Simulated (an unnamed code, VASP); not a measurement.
# GaN: VASP beside the unnamed code, part 2 of 2

Wanted: the spread between two codes on one cell, functional and k mesh. The cell is taken from a series of runs on this material, whose earlier steps may have relaxed, scaled, displaced or heated it; both programs get it as it stands.

VASP 6.6.1 and the unnamed code.

So far: The starting structure; VASP: G0W0 gap, HSE06 form with 60 % exact exchange, screening 0.2078 1/A.

**3. The unnamed code: G0W0 gap, HSE06 form with 60 % exact exchange, screening 0.2078 1/A**

Level of this step: the unnamed code beside VASP: G0W0 on Kohn-Sham DFT, plane waves, HSE06 form with 60 % exact exchange, screening 0.2078 1/A (unnamed code).

The unnamed code runs on its PAW soft_1 files.

The same cell, functional and mesh now go to the unnamed code, which takes its cutoff from its data sets.

Contents of input.yaml:

```yaml
crystal:
  lattice:
    - [0.0, 2.2535006075, 2.2535006075]
    - [2.2535006075, 0.0, 2.2535006075]
    - [2.2535006075, 2.2535006075, 0.0]
  atoms:
    - { symbol: Ga, position: [0.0, 0.0, 0.0] }
    - { symbol: "N", position: [0.75, 0.75, 0.75] }
kpoints:
  mp_grid: { grid: [8, 8, 8] }
hamiltonian:
  xc:
    exchange: pbe
    correlation: pbe
    exx: { coeff: 0.6, omega: 0.2078 }
  pseudopotentials: { kind: paw, paw: { folder: soft_1 } }
scf:
  occupations: { method: fixed }
gw:
  n_empty_bands: 95
  ecut_chi: 150.0
  qp_bands: [v2, c2]
  qp_kpoints: band_edges
  screening: { model: contour_deformation }
```

On the command line:

```console
> dft run input.yaml --threads 4 --pin off --max-ram 138240MiB --backend cuda --events-out ev --progress --plain --runs-dir out --devices 1 --max-vram 26GiB
```

Numbers of over 12 decimals in the logs are rounded to 6 here.

The log of the run:

```text
GPUs: using 1 of 1 available (devices: 1).
Engine: dft, x86_64-unknown-linux-gnu
Pseudopotentials: kind: paw
Pseudopotential: Ga, paw, valence charge 13, recommended cutoff 420 eV (normal), soft_1/Ga.paw
Pseudopotential: N, paw, valence charge 5, recommended cutoff 420 eV (normal), soft_1/N.paw
Functional definition: unnamed
  parameter a_1 = 0.6
  parameter omega_1 = 0.2078/angstrom
  exchange = pbe_x + (-a_1)*pbe_x_sr(omega_1) + a_1*exact_x_sr(omega_1)
  correlation = pbe_c
davidson cushion auto → on  (no smearing: the cushion is to keep the highest requested band from converging to the state above it; pin scf.eigensolver.cushion to override)
device memory: the entry about to start is reckoned to put 0.4 GiB on a device that reports 78.5 GiB free (of which the cap on the GPU budget leaves the run 26.0 GiB)
GPU FFT provider: cuFFT
GPU libraries: cuBLAS 13.8.2, cuFFT 12.4.0, cuSOLVER 12.3.4
Crystal: 2 atoms, lattice volume = 22.888 Å³
Basis set: ecut = 420 eV, 459 PW (Γ)
Bands: 13, of which v1, the nominal top of the filled ones, is band 9 counted from 1 (8 counted from 0)
Symmetry: 24 space group operations
Space group: F-43m (ITA 216), of the structure as read, at distance tolerance 2.8e-5 Å
k-points: 29 of 512 (time reversal used)
Non-local potential: Ga, projectors of the file, l = 0: 2, l = 1: 2, l = 2: 3, l = 3: 1
Non-local potential: N, projectors of the file, l = 0: 2, l = 1: 2, l = 2: 1
PAW form: soft (Blöchl's): semilocal exchange-correlation on the pseudo side does not see the compensation charge
PAW frozen core: Ga, regenerated for the run's functional, and the local potential with it (the file was generated under x = pbe(κ = 0.804, μ = 0.219515), c = pbe(β = 0.066725))
PAW frozen core: N, regenerated for the run's functional, and the local potential with it (the file was generated under x = pbe(κ = 0.804, μ = 0.219515), c = pbe(β = 0.066725))
PAW one-centre angular grid: Ga, 590 points (default); XC on 64 Gauss nodes
PAW one-centre angular grid: N, 110 points (default); XC on 64 Gauss nodes
Initial density: superposition of atomic densities (chi_scale 0.1, normalization cell, long waves kept (reshape's long-wave potential 0.00 eV rms))
Initial wavefunctions: pseudopotential atomic-orbital guess
GPU buffer pool allocated for 13824 grid points (all kernels)
GPU transforms: local potential and band sums: pruned to the plane-wave sphere, on 24×24×24
Functional: x = pbe(κ = 0.804, μ = 0.219515), c = pbe(β = 0.066725), warm-up for x = pbe(κ = 0.804, μ = 0.219515) + 0.6 (exact − pbe) at short range (hse, ω = 0.2078 Å⁻¹), c = pbe(β = 0.066725)
SCF iter   1: F=—  HF=-4168.570579 eV  |F-HF|=—  |Δ(HF+E_count)|=         —  Δρ=1.12e-1  dr2=2.52e0  ethr=1.00e-1  ⟨swp⟩=4.7  Hψ=1179  notcnv=0
preconditioner: auto → none  [insulator: Δε(μ)=2.562 eV  Ē_g=19.122 eV  n_scr=8 (ndim 8)  ℏωp=32.9 eV  f_vac=0.000]
SCF iter   2: F=—  HF=-4168.038530 eV  |F-HF|=—  |Δ(HF+E_count)|=   5.32e-1  Δρ=6.16e-2  dr2=5.31e-1  ethr=1.40e-2  ⟨swp⟩=3.1  Hψ=1024  notcnv=0
iter 3 solved again at ethr=2.54e-4 eV; its pass at ethr=2.95e-3 eV (dr2=4.56e-2 eV) is discarded
SCF iter   3: F=—  HF=-4167.916969 eV  |F-HF|=—  |Δ(HF+E_count)|=   1.22e-1  Δρ=2.05e-2  dr2=4.61e-2  ethr=2.54e-4  ⟨swp⟩=2.5  Hψ=1825  notcnv=0
SCF iter   4: F=—  HF=-4167.914940 eV  |F-HF|=—  |Δ(HF+E_count)|=   2.03e-3  Δρ=7.04e-3  dr2=5.14e-3  ethr=2.54e-4  ⟨swp⟩=2.7  Hψ=894  notcnv=0
SCF iter   5: F=-4167.912515 eV  HF=-4167.912544 eV  |F-HF|=2.95e-5  |Δ(HF+E_count)|=   2.40e-3  Δρ=9.72e-4  dr2=9.25e-5  ethr=2.85e-5  ⟨swp⟩=3.0  Hψ=1090  notcnv=0
SCF 1 stopped early in 5 iterations: F = -4167.912515 eV  dr2 = 9.25e-5
  greatest PAW one-centre occupation: 0.995 electrons in one spin orbital (limit 2), on the Ga atom at site 0 (counted from 0), in its partial waves of l = 2
device memory: the entry about to start is reckoned to put 1.1 GiB on a device that reports 77.9 GiB free (of which the cap on the GPU budget leaves the run 26.0 GiB)
GPU FFT provider: cuFFT
GPU libraries: cuBLAS 13.8.2, cuFFT 12.4.0, cuSOLVER 12.3.4
Initial density: handed on by an earlier stage of this run
Initial wavefunctions: those handed on with the density
GPU buffer pool allocated for 13824 grid points (all kernels)
GPU transforms: local potential and band sums: pruned to the plane-wave sphere, on 24×24×24
Functional: x = pbe(κ = 0.804, μ = 0.219515) + 0.6 (exact − pbe) at short range (hse, ω = 0.2078 Å⁻¹), c = pbe(β = 0.066725)
[...]
Frozen-core exchange: fock
SCF iter   1: F=—  HF=-4169.355063 eV  |F-HF|=—  |Δ(HF+E_count)|=         —  Δρ=3.29e-5  dr2=1.98e-7  ethr=6.49e-8  ⟨swp⟩=3.2  Hψ=981  notcnv=0
preconditioner: auto → none  [insulator: Δε(μ)=4.894 eV  Ē_g=26.099 eV  n_scr=8 (ndim 8)  ℏωp=32.9 eV  f_vac=0.002]
iter 2 solved again at ethr=1.36e-11 eV; its pass at ethr=8.42e-10 eV (dr2=2.45e-9 eV) is discarded
SCF iter   2: F=-4169.355063 eV  HF=-4169.355063 eV  |F-HF|=2.79e-9  |Δ(HF+E_count)|=   5.54e-8  Δρ=4.22e-6  dr2=1.69e-8  ethr=1.36e-11  ⟨swp⟩=2.8  Hψ=2108  notcnv=0
SCF 4 converged in 2 iterations: F = -4169.355063 eV  dr2 = 1.69e-8
hybrid outer 3: dexx = +5.554e-8 eV, tail = 4.40e-8 eV, Δε = 8.65e-4 eV (about 1.97e-4 eV left of the loop's levels)
[...]
Exchange-term sweep: 24 of 29 (spin, k) points
Exchange-term sweep: 25 of 29 (spin, k) points
Exchange-term sweep: 27 of 29 (spin, k) points
Exchange-term sweep: 28 of 29 (spin, k) points
Exchange-term sweep: 29 of 29 (spin, k) points
G₀W₀ screening: q 1/29
[... further progress lines ...]
hybrid SCF converged: 3 outer / 13 inner (+5 warm-up), last move |dexx| = 5.55e-8 eV, tail = 4.40e-8 eV
Stability not checked: this state was not tested for a lower state beside it, because the functional holds exact exchange (a hybrid, or Hartree-Fock), whose exchange loop this test does not read (fock_operator; see scf.lower_state_search)
Free energy (F): -4169.355063 eV
Frozen-core exchange: fock
Harris-Foulkes:  -4169.355063 eV  (|F-HF|=2.79e-9)
Internal energy: -4169.355063 eV  (E = F + TS)
E sigma→0 (E₀):  -4169.355063 eV
Fermi energy:    7.545714 eV
--- Per-component energies (eV) ---
  E_band       = -105.558527
  E_kinetic    = 239.121529
  E_local      = -1420.416921  (includes V_loc(G=0)·N_el)
  E_nonlocal   = -55.083245
  E_hartree    = 907.777853
  E_xc         = -65.477028
  E_vxc        = -68.213338  (∫ρ·V_xc dr)
  E_exx        = -149.758401  (= α·E_x^exact, valence–valence)
  E_paw        = -2038.199650  (= ΣΔE_a)
  E_vpaw       = -317.006036  (= ΣTr[D̂ρ^β])
  E_aug_tail   = 0.000794  (compensation charges beyond the density's cutoff)
  E_ewald      = -1587.434954
  E_core_change = 0.114961  (= ΣΔE_core)
  E_smearing   = -0.000000  (= −TS)
  E_closure    = -0.000000  (closes the sum)
  Σ components = -4169.355063   (vs F -4169.355063, Δ=-9.09e-13)
--- Band table (eV; the first three rows and the last of 29) ---
  k-point 0: bands = [... 5 lower, -10.8814, 7.5457, 7.5457, 7.5457, 12.4398, 21.8269]
  k-point 1: bands = [... 5 lower, -10.8829, 5.9496, 7.3591, 7.3591, 13.5902, 21.1064]
  k-point 2: bands = [... 5 lower, -10.0983, 3.1106, 6.9431, 6.9431, 15.0767, 20.3047]
  k-point 28: bands = [... 5 lower, -7.4126, 1.1274, 3.1300, 3.4518, 16.9416, 20.6311]
  guard bands above this table: 2 of the run's 13 bands. The solve was not asked for them (output.publish_guard_bands: true or output.eigenvalues: true publishes all)
--- G₀W₀: contour deformation, 6 samples at zero and on the imaginary axis and 4 off it, 512 q-points, 95 empty bands' worth ---
  eigenvalues of the whole cell's RPA ε∞ on this k-mesh (on a slab, of 1 + 4πα/V) = 3.5349, 3.5349, 3.5349; static W/v taken at q = 0 is 0.282894
  bands read: the sum over 104 bands ends inside a degenerate multiplet in 4 slots, whose members it reads at an even weight; the widest, k=0: bands 103 to 105 (counted from 1) at 2/3 each
  gw.qp_kpoints: band_edges: 12 of 29 stored k-points solved, in 1 pass; an edge of the gap read off the rows below is read off those points alone
    valence top: of the k-points left out ik 5 came nearest to being solved in a further pass, in band 8 (counted from 1, as in the quasiparticle table): it holds the edge there only if its correction is more favourable than any solved in that band by at least 0.461 eV; those differ by 0.100 eV
    conduction bottom: of the k-points left out ik 5 came nearest to being solved in a further pass, in band 10 (counted from 1, as in the quasiparticle table): it holds the edge there only if its correction is more favourable than any solved in that band by at least 1.289 eV; those differ by 0.244 eV
    ik  band        ε_KS         Σx   Σc(E_QP)       V_xc       Z   E_QP_lin       E_QP  E_QP is
     0     8      7.5457   -23.3472     2.4014   -21.6918  0.8335     8.2891     8.2918  root
     0     9      7.5457   -23.3472     2.4014   -21.6918  0.8335     8.2891     8.2918  root
     0    10     12.4398   -10.1569    -3.5512   -13.7577  0.8610    12.4894    12.4894  root
     0    11     21.8269    -7.2951    -4.5080   -11.5728  0.8590    21.5969    21.5966  root
     1     8      7.3591   -23.1964     2.4230   -21.5179  0.8331     8.1010     8.1036  root
     1     9      7.3591   -23.1964     2.4230   -21.5179  0.8331     8.1010     8.1036  root
     1    10     13.5902   -10.4486    -3.6003   -14.1102  0.8560    13.6515    13.6515  root
     1    11     21.1064    -7.4872    -4.5047   -11.7611  0.8564    20.8759    20.8755  root
     2     8      6.9431   -22.8787     2.4714   -21.1528  0.8322     7.6858     7.6886  root
     2     9      6.9431   -22.8787     2.4714   -21.1528  0.8322     7.6858     7.6886  root
     2    10     15.0767    -9.6938    -3.9179   -13.5766  0.8552    15.0416    15.0416  root
     2    11     20.3047    -7.9340    -4.5606   -12.2456  0.8450    20.0561    20.0557  root
     3     8      6.5677   -22.6042     2.5140   -20.8407  0.8312     7.3154     7.3183  root
     3     9      6.5677   -22.6042     2.5140   -20.8407  0.8312     7.3154     7.3183  root
     3    10     15.6876    -9.1272    -4.0274   -13.0748  0.8616    15.6078    15.6077  root
     3    11     20.2496    -7.9528    -4.7392   -12.3651  0.8286    19.9235    19.9227  root
     4     8      6.4222   -22.4990     2.5304   -20.7220  0.8308     7.1726     7.1756  root
     4     9      6.4222   -22.4990     2.5304   -20.7220  0.8308     7.1726     7.1756  root
     4    10     15.7720    -9.0331    -4.0262   -12.9795  0.8645    15.6922    15.6922  root
     4    11     20.3445    -7.7801    -4.8244   -12.2348  0.8228    19.9759    19.9747  root
    11     8      6.3728   -22.4287     2.5042   -20.6648  0.8315     7.1102     7.1131  root
    11     9      7.3098   -23.1527     2.4337   -21.4632  0.8328     8.0513     8.0539  root
    11    10     14.8341   -10.2358    -3.8119   -14.0590  0.8516    14.8453    14.8453  root
    11    11     20.5102    -8.0445    -4.4710   -12.3037  0.8554    20.2986    20.2983  root
[...]
23     8      4.1007   -21.4643     2.7569   -19.4946  0.8236     4.8840     4.8880  root
    23     9      5.5063   -21.7633     2.5949   -19.9210  0.8288     6.2557     6.2589  root
    23    10     17.8278    -8.1246    -4.1352   -12.1558  0.8539    17.7239    17.7238  root
    23    11     18.1656    -8.6344    -4.3223   -12.7934  0.8523    18.0025    18.0023  root
    28     8      3.1300   -21.1545     2.9455   -19.0492  0.8187     3.9650     3.9701  root
    28     9      3.4518   -19.8239     2.6990   -17.8758  0.8224     4.1988     4.2027  root
    28    10     16.9416    -8.4773    -3.9333   -12.3939  0.8534    16.9249    16.9249  root
    28    11     20.6311   -10.7625    -4.8346   -15.2992  0.8330    20.3338    20.3332  root
```

Run time: 20 s. Hardware: 1 × NVIDIA H100 80GB HBM3 (shared by up to 3 runs) with 4 threads of AMD EPYC 7R13 (Zen 3), shared host; peak memory 1.5 GiB.

Reading the cycles: dr2 is the Hartree energy of the density residual (eV), the measure of convergence; HF is the Harris–Foulkes estimate of the energy, which meets the free energy F at convergence.

**4. Differences**

Known differences besides the potentials themselves: exact exchange at q = 0 is treated differently, which shows on coarse meshes; VASP keeps PBE cores, the unnamed code makes them for the functional; fixed occupations in the unnamed code, narrow Gaussian smearing in VASP; the cutoff is 420 eV in the unnamed code and 450 eV in VASP; the unnamed code integrates over frequency by contour deformation, VASP on a grid of NOMEGA points; the unnamed code's G0W0 levels solve the quasiparticle equation, VASP's are linearised. Total energies have different zeros and are not compared.

Compared:

```tsv
quantity	unnamed code	VASP	difference
G0W0 gap on the mesh (eV)	4.20	3.46	+0.74
Kohn-Sham gap under it (eV)	4.89	2.99	+1.91
```

**5. What came out**

```yaml
difference_in_g0w0_gap_on_the_mesh_g0w0_gap_hse06_form_with_60_exact_exchange_screening_0p2078_1_a: 0.74 eV
```

The difference in G0W0 gap on the mesh is 0.74 eV (G0W0 gap, HSE06 form with 60 % exact exchange, screening 0.2078 1/A). Part of the difference in the G0W0 gap can come from VASP's linearised levels. Such differences can come from data sets, numerical settings and the points named under the comparisons, not from the functional's error against experiment.

**Correction: the share of exact exchange, and the frequency grid**

This part doesn't show the input or log of the run discussed here.

The two programs did not start from the same functional. The comparison was meant to have 60 % exact exchange, as the headings say and as the unnamed code was given, but the INCAR of VASP's G0W0 run has AEXX = 0.25. That is a valid input, so VASP had no reason to object, and the first comparison says nothing about the programs. The ground state, the empty bands and the GW step all have to be run again with the right share.

The frequency grid is coarse too. NOMEGA = 64 has to cover frequencies up to 207 eV, and near 10 eV its points are 0.45 eV apart. Unless CSHIFT is set, fewer frequencies also mean a wider broadening of the response, and a wide broadening shifts the quasiparticle levels.

The cure is more frequencies, with the end of the grid's dense part (OMEGAMAX) set by hand. CSHIFT is fixed as well, or the broadening would change with every grid. After a fresh ground state and empty bands, the GW step runs with these changes:

```diff
-AEXX = 0.25
+AEXX = 0.6
-HFSCREEN = 0.2
+HFSCREEN = 0.2078
-NOMEGA = 64
+NOMEGA = 384
+MAXMEM = 1400
+OMEGAMAX = 30
+CSHIFT = 0.2
```

MAXMEM only caps each rank's memory. Started by `mpirun -np 13 vasp_std`, it gives these band edges in OUTCAR:

```text
 k-point   1 :       0.0000    0.0000    0.0000
  band No.  KS-energies  QP-energies   sigma(KS)   V_xc(KS)     V^pw_x(r,r')   Z            occupation Imag(sigma)
    ...
      9       3.0282       3.8363     -18.6611     -19.6320     -21.2649       0.8323       2.0000       0.0084
     10       7.9453       8.0512     -11.5344     -11.6576      -8.0498       0.8591       0.0000      -0.0309
```

All runs of the test:

| run | NOMEGA | OMEGAMAX (eV) | CSHIFT (eV) | spacing near 10 eV (eV) | gap (eV) |
| --- | --- | --- | --- | --- | --- |
| first run | 64 | default | default | 0.45 | 3.461 |
| with AEXX mended | 64 | default | default | 0.51 | 4.223 |
| test | 192 | 30 | 0.4 | 0.30 | 4.224 |
| test | 192 | 30 | 0.2 | 0.30 | 4.215 |
| rerun | 384 | 30 | 0.2 | 0.15 | 4.215 |

Doubling the grid from 192 to 384 points moves the gap by under 1 meV. Halving the broadening from 0.4 to 0.2 eV moves it by 9 meV. The rerun is thus converged in the frequency integration to about 0.02 eV. The first run was on 8 MPI ranks of Intel Xeon Platinum 8375C at 2.90GHz (Ice Lake), shared host. The new runs used another build of VASP 6.6.1, on 13 MPI ranks of AMD EPYC (Zen 4) in a virtual machine, shared host.

The quasiparticle gap on this mesh is 4.21 eV, not 3.46 eV: the first set-up put it 0.75 eV (18 %) too low. The reruns keep the bands, response cutoff and k mesh of the first, so they say nothing about convergence in those.

Beside the unnamed code, whose run is unchanged:

| quantity (eV) | unnamed code | VASP, first | VASP, rerun | difference, first | difference, rerun |
| --- | --- | --- | --- | --- | --- |
| G0W0 gap | 4.20 | 3.46 | 4.21 | +0.74 | -0.02 |
| starting gap | 4.89 | 2.99 | 4.92 | +1.91 | -0.02 |

The two programs' G0W0 gaps were 0.74 eV apart, and now are 0.02 eV apart. Most of the first difference came from VASP's set-up.

[Lines on the potential files, build, host, timing and source positions are cut from VASP's logs without a mark.]

[Logs are printed without paths, hosts, clocks, repeated set-up lines and the standing remarks that a program may print on its own settings, such as how far it seeks lower states.]

[Hosts, paths, dates, database ids (printed as entryN), source tags and the programs' standing remarks are cut or masked in the printed files.]
